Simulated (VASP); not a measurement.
The system is ZrAl3N4.

```
Zr Al N
1.0
     4.71637    0.00000    0.00000
     0.00000    4.71637    0.00000
     0.00000    0.00000    4.71637
Zr Al N
1 3 4
Cartesian
  0.0000 0.0000 0.0000
  2.3582 0.0000 2.3582
  2.3582 2.3582 0.0000
  0.0000 2.3582 2.3582
  0.0000 2.3582 0.0000
  2.3582 2.3582 2.3582
  0.0000 0.0000 2.3582
  2.3582 0.0000 0.0000
```

| Quantity | Value |
| --- | --- |
| Program | VASP 6.6.1 |
| Task | relaxation of cell and atoms |
| Functional | PBE |
| Potentials or basis | VASP PAW PBE potentials, release 64 (Zr_sv, Al, N) |
| Cutoff | 600 eV |
| k mesh | 4 × 4 × 4 |
| Occupations | gaussian, width 0.1 eV |
| Spin | no spin polarisation |

At the start: pressure -32.8 GPa; volume 13.11 Å³/atom.

Problem. Where does the relaxation end?

Solution. Over 4 steps the energy falls by 412.9 meV/atom and the volume is 9.90 Å³/atom (-24.5 %); space group Pm-3m (No. 221, to 0.05 Å).

The path:
```csv
step,energy change (eV),largest force (eV/Å),pressure (GPa),volume (Å³)
1,0.0000,0.0000,-32.84,104.91
2,-2.2216,0.0000,38.95,69.16
3,-3.3018,0.0000,-1.12,79.65
4,-3.3032,0.0000,0.10,79.19
```

Final structure:
```cif
data_structure
_symmetry_space_group_name_H-M 'P 1'
_symmetry_Int_Tables_number 1
_cell_length_a 4.2943
_cell_length_b 4.2943
_cell_length_c 4.2943
_cell_angle_alpha 90.000
_cell_angle_beta 90.000
_cell_angle_gamma 90.000
_cell_volume 79.19
loop_
_atom_site_label
_atom_site_type_symbol
_atom_site_fract_x
_atom_site_fract_y
_atom_site_fract_z
_atom_site_occupancy
Zr1 Zr 0.00000 0.00000 0.00000 1
Al1 Al 0.50000 0.00000 0.50000 1
Al2 Al 0.50000 0.50000 0.00000 1
Al3 Al 0.00000 0.50000 0.50000 1
N1 N 0.00000 0.50000 0.00000 1
N2 N 0.50000 0.50000 0.50000 1
N3 N 0.00000 0.00000 0.50000 1
N4 N 0.50000 0.00000 0.00000 1
```

Caveat: the volume moved by over 15 % at a fixed basis, so the end points are rough.

Run time: the PBE cell relaxation behind this (8 atoms in its input) took 64 s (wall time) on one MPI rank of Intel Xeon 6975P-C (Granite Rapids). Command: `mpirun -np 1 vasp_std > vasp.out`. The host was shared with other jobs.

Checking the settings:

The output of the VASP run above holds a warning:

```
Your highest band is occupied at some k-points! Unless you are
performing a calculation for an insulator or semiconductor, without
unoccupied bands, you have included TOO FEW BANDS!! Please increase
the parameter NBANDS in file INCAR to ensure that the highest band
is unoccupied at all k-points. It is always recommended to include
a few unoccupied bands to accelerate the convergence of
molecular-dynamics runs (even for insulators or semiconductors),
since the presence of unoccupied bands improves wavefunction
prediction and helps to suppress 'band-crossings'.
```

With 25 bands the highest one wasn't always empty. A run without an empty band can't tell whether further states should be occupied, and if they should, its results are off.

The run was repeated with this line in the INCAR, all else as before:

```
NBANDS = 35
```

The warning no longer appears.

|  | first run | second run |
| --- | --- | --- |
| energy per atom, σ → 0 (eV) | -7.6095 | -7.6124 |
| relaxed volume per atom (Å³) | 9.90 | 9.91 |
| relaxed length of the first cell vector (Å) | 4.294 | 4.296 |

With the change the energy per atom falls by 0.0029 eV. As far as this setting goes, the second run's values are the better ones. But the second run ends far from its input cell, whose plane waves it kept, so it should be relaxed again from there. The other settings and the input cell are as before, and weren't tested.

Both runs used VASP 6.6.1, the later one in a build with local bug fixes that don't change this comparison. The second took 104 s on one core of an Intel Xeon Platinum 8259CL, on a shared host.
